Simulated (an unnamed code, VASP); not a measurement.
**Cross-check of SiTe2 between VASP and the unnamed code**

One calculation is typed for both programs; each brings its own data sets. How far apart do they land? The cell is taken from a series of runs on this material, whose earlier steps may have relaxed, scaled, displaced or heated it; both programs get it as it stands.

Program: the unnamed code. Level of theory: plane waves, with VASP 6.6.1 beside it; PBE. Results are calculated unless marked as measured.

## (1) Starting point

The cell holds 3 atoms: 1 Si and 2 Te. Its edges and angles: a = 3.578 Å, b = 3.605 Å, c = 31.000 Å, α = 90.0°, β = 90.0°, γ = 119.8°. Vacuum lies along c.

## (2) the unnamed code: zone-centre phonons, PBE

The unnamed code runs on its PAW soft_1 files.

Second derivatives magnify differences that forces hide, and they need a tight electronic threshold.

Contents of input.yaml:

```yaml
crystal:
  lattice:
    - [3.57804124, 0.0, 0.0]
    - [-1.78902062, 3.1296613557, 0.0]
    - [0.0, 0.0, 31.0]
  atoms:
    - { symbol: Si, position: [0.334925872, 0.6698517441, 0.3225806452] }
    - { symbol: Te, position: [0.6658703973, 0.3317407946, 0.38379007] }
    - { symbol: Te, position: [0.6658703973, 0.3317407946, 0.2613712204] }
  periodic: [true, true, false]
kpoints:
  mp_grid: { grid: [15, 15, 1] }
hamiltonian:
  xc: pbe
  pseudopotentials: { kind: paw, paw: { folder: soft_1 } }
scf:
  occupations: { method: methfessel_paxton, width: 0.2 }
output:
  eigenvalues: true
phonons:
  method: dfpt
```

Launch:

```
$ dft run input.yaml --threads 4 --pin off --max-ram 16384MiB --backend cpu --events-out ev --progress --plain --runs-dir out
```

Numbers of over 12 decimals in the logs are rounded to 6 here.

The program printed:

```text
Warning: crystal.symmetry: narrowed to the stabiliser of the run's FFT grids — unitary ops 4 → 2. A phonons.method: dfpt run fills in the rows of the dynamical matrix that it does not solve by its symmetry operations, which is exact only for operations that map its FFT grids onto themselves: filled in by any other, the frequencies could depend on the order in which like atoms are typed, or, by more than the grids' own error, on where the crystal sits among the grids' points. Excluded: 2 operations. The run can therefore solve more perturbations, solve them on more k-points, or both, and cost more. [rest of the remark cut]
Engine: dft, aarch64-unknown-linux-gnu
Pseudopotentials: kind: paw
Pseudopotential: Si, paw, valence charge 4, recommended cutoff 420 eV (normal), soft_1/Si.paw
Pseudopotential: Te, paw, valence charge 16, recommended cutoff 420 eV (normal), soft_1/Te.paw
Functional definition: PBE
  parameter kappa = 0.804
  parameter beta = 0.066725
  exchange = pbe_x(kappa = kappa, mu = beta*pi^2/3)
  correlation = pbe_c(beta = beta)
Crystal: 3 atoms, lattice volume = 347.140 Å³
Basis set: ecut = 420 eV, 6673 PW (Γ), exchange–correlation on 60×60×432 points (8 copies of the dense FFT grid, shifted against one another)
Bands: 22, of which v1, the nominal top of the filled ones, is band 18 counted from 1 (17 counted from 0)
Symmetry: 4 space group operations
k-points: 64 of 225 (irreducible under 2 space group operations, time reversal used)
Non-local potential: Si, projectors of the file, l = 0: 2, l = 1: 2, l = 2: 1
Non-local potential: Te, projectors of the file, l = 0: 2, l = 1: 2, l = 2: 2, l = 3: 1
PAW form: soft (Blöchl's): semilocal exchange-correlation on the pseudo side does not see the compensation charge
PAW one-centre angular grid: Si, 110 points (default); XC on 64 Gauss nodes
PAW one-centre angular grid: Te, 590 points (default); XC on 64 Gauss nodes
Initial density: superposition of atomic densities (neutral atoms: chi_scale 0, normalization atom)
Initial wavefunctions: pseudopotential atomic-orbital guess
Functional: x = pbe(κ = 0.804, μ = 0.219515), c = pbe(β = 0.066725)
iter 1 solved again at ethr=1.55e-3 eV; its pass at ethr=3.10e-3 eV (dr2=5.59e-1 eV) is discarded
SCF iter   1: F=—  HF=-14595.125791 eV  |F-HF|=—  |Δ(HF+E_count)|=         —  Δρ=8.41e-3  dr2=5.82e-1  ethr=1.55e-3  ⟨swp⟩=1.5  Hψ=13000  notcnv=0
preconditioner: auto → LDOS  [metal: Δε(μ)=0.057 eV  Ē_g=7.933 eV  σ=0.200 eV  W_gap=0.24  n_scr=18 (ndim 8)  ℏωp=8.0 eV  f_vac=0.732  D(μ)=1.47/eV (n_scr^D=8)  β→1.0]
SCF iter   2: F=—  HF=-14595.074465 eV  |F-HF|=—  |Δ(HF+E_count)|=   5.13e-2  S|Δr|=    0.00e0  Δρ=3.60e-3  dr2=2.60e-1  ethr=1.55e-3  ⟨swp⟩=4.3  Hψ=3462  notcnv=0  defer=4
SCF iter   3: F=—  HF=-14595.035606 eV  |F-HF|=—  |Δ(HF+E_count)|=   3.89e-2  S|Δr|=    0.00e0  Δρ=1.28e-3  dr2=1.49e-2  ethr=7.23e-4  ⟨swp⟩=3.5  Hψ=3311  notcnv=0  defer=7
SCF iter   4: F=—  HF=-14595.032980 eV  |F-HF|=—  |Δ(HF+E_count)|=   2.63e-3  S|Δr|=    0.00e0  Δρ=1.81e-4  dr2=1.47e-4  ethr=4.14e-5  ⟨swp⟩=3.9  Hψ=3097  notcnv=0  defer=7
SCF iter   5: F=—  HF=-14595.033060 eV  |F-HF|=—  |Δ(HF+E_count)|=   8.05e-5  S|Δr|=    0.00e0  Δρ=3.94e-5  dr2=3.76e-6  ethr=4.08e-7  ⟨swp⟩=3.7  Hψ=3117  notcnv=0  defer=7
SCF iter   6: F=—  HF=-14595.033063 eV  |F-HF|=—  |Δ(HF+E_count)|=   2.45e-6  S|Δr|=    0.00e0  Δρ=6.17e-6  dr2=1.65e-7  ethr=1.05e-8  ⟨swp⟩=4.0  Hψ=3521  notcnv=0  defer=7
SCF iter   7: F=—  HF=-14595.033063 eV  |F-HF|=—  |Δ(HF+E_count)|=   1.83e-7  S|Δr|=    0.00e0  Δρ=1.29e-6  dr2=4.81e-9  ethr=4.59e-10  ⟨swp⟩=3.0  Hψ=2900  notcnv=0  defer=7
SCF iter   8: F=—  HF=-14595.033063 eV  |F-HF|=—  |Δ(HF+E_count)|=   1.77e-8  S|Δr|=    0.00e0  Δρ=2.93e-7  dr2=2.29e-10  ethr=1.34e-11  ⟨swp⟩=3.3  Hψ=3234  notcnv=0  defer=7
SCF iter   9: F=—  HF=-14595.033063 eV  |F-HF|=—  |Δ(HF+E_count)|=   1.61e-9  S|Δr|=    0.00e0  Δρ=6.87e-8  dr2=1.35e-11  ethr=1.00e-12  ⟨swp⟩=3.1  Hψ=3042  notcnv=0  defer=7
SCF iter  10: F=-14595.033063 eV  HF=-14595.033063 eV  |F-HF|=5.09e-11  |Δ(HF+E_count)|=  7.97e-10  S|Δr|=    0.00e0  Δρ=2.62e-8  dr2=2.53e-12  ethr=1.00e-12  ⟨swp⟩=15.7  Hψ=11648  notcnv=0
SCF 1 converged in 10 iterations: F = -14595.033063 eV  dr2 = 2.53e-12
  greatest PAW one-centre occupation: 0.998 electrons in one spin orbital (limit 2), on the Te atom at site 1 (counted from 0), in its partial waves of l = 2
DFPT response loops at Γ: preconditioner auto → none (partly filled bands, converged f_vac=0.736); β = 0.50; Broyden in place of MSR1
SCF converged after 10 iterations
Stability not checked: this state was not tested for a lower state beside it, because cold or Methfessel-Paxton smearing, or corrected tetrahedra, fill the levels in a way that the test cannot read (fill_not_monotonic; see scf.lower_state_search)
Free energy (F): -14595.033063 eV
Harris-Foulkes:  -14595.033063 eV  (|F-HF|=5.09e-11)
Internal energy: -14595.033471 eV  (E = F + TS)
E sigma→0 (E₀):  -14595.033165 eV
Entropy (-TS):   0.000408 eV (0.136 meV/atom)
Fermi energy:    -4.896612 eV
Step filling:    the computed levels leave a gap of 0.0075 eV = 0.0 smearing widths at the electron count; against every level under it full and every level over it empty, smearing changes F+E_penalty+E_count by -0.820 meV and its σ→0 estimate by -0.922 meV
--- Per-component energies (eV) ---
  E_band       = -991.962315
  E_kinetic    = 382.522245
  E_local      = -62030.867780  (includes V_loc(G=0)·N_el)
  E_nonlocal   = 152.363743
  E_hartree    = 30771.737518
  E_xc         = -300.760551
  E_vxc        = -250.603685  (∫ρ·V_xc dr)
  E_paw        = -9850.973915  (= ΣΔE_a)
  E_vpaw       = -788.852108  (= ΣTr[D̂ρ^β])
  E_aug_tail   = 0.000217  (compensation charges beyond the density's cutoff)
  E_ewald      = 26280.945051
  E_smearing   = 0.000408  (= −TS)
  E_closure    = -0.000000  (closes the sum)
  Σ components = -14595.033063   (vs F -14595.033063, Δ=0.00e0)
--- Band table (eV; the first three rows and the last of 64) ---
  k-point 0: bands = [... 14 lower, -4.4778, -4.3436, -3.6752, -3.2930, -3.1944, -1.4001 (-1.4001°), -1.3695, -0.8612]
  k-point 1: bands = [... 14 lower, -5.2164, -4.5046, -3.8084, -3.3386, -3.2999, -1.5738 (-1.5738°), -1.2199, -0.7147]
  k-point 2: bands = [... 14 lower, -6.4054, -4.8868, -4.8816, -3.5733, -3.1850, -1.9478, -0.9133, -0.4734]
  k-point 63: bands = [... 14 lower, -8.8060, -8.3253, -6.6776, -5.7877, -4.7768, -2.6655, -0.8273, -0.6814]
  ° read free of the cell's end (the report's vacuum.weakly_bound_levels)
--- Phonons (Γ-DFPT): 9 representative perturbations + reference, on 64 of 225 k-points (Σ response iterations 34) ---
  ASR residual: 3.169e-5 → 0.000e0 eV/Å²; symmetrization residual: 9.552e-6 eV/Å²
  The last average, over the group as it would stand without the narrowing to the FFT grids, took up to 4.826e-6 eV/Å² of the zone centre's force constants
  ASR residual per site (eV/Å²): 3.17e-5 2.77e-5 2.69e-5
  Γ frequencies (cm⁻¹): 0.00 0.00 0.00 48.97 50.41 115.10 146.52 149.77 151.28
  non-analytic LO–TO correction: not included (Born effective charges unavailable; polar crystals: no LO–TO splitting at Γ)
```

It took 1.9 min on 4 threads of Arm Neoverse V2, shared host; peak memory 1.9 GiB.

In the SCF lines HF is the Harris–Foulkes energy and dr2 the Hartree energy of the density residual, in eV; the loop may stop once dr2 is under the threshold and the program's other checks hold. Hψ counts applications of the Hamiltonian.

(Part 1 of 2 ends here.)

[Lines on the potential files, build, host, timing and source positions are cut from VASP's logs without a mark.]

[Logs are printed without paths, hosts, clocks, repeated set-up lines and the standing remarks that a program may print on its own settings, such as how far it seeks lower states.]

[Hosts, paths, dates, database ids (printed as entryN), source tags and the programs' standing remarks are cut or masked in the printed files.]

[VASP runs that did not converge can be left out without a line of their own.]
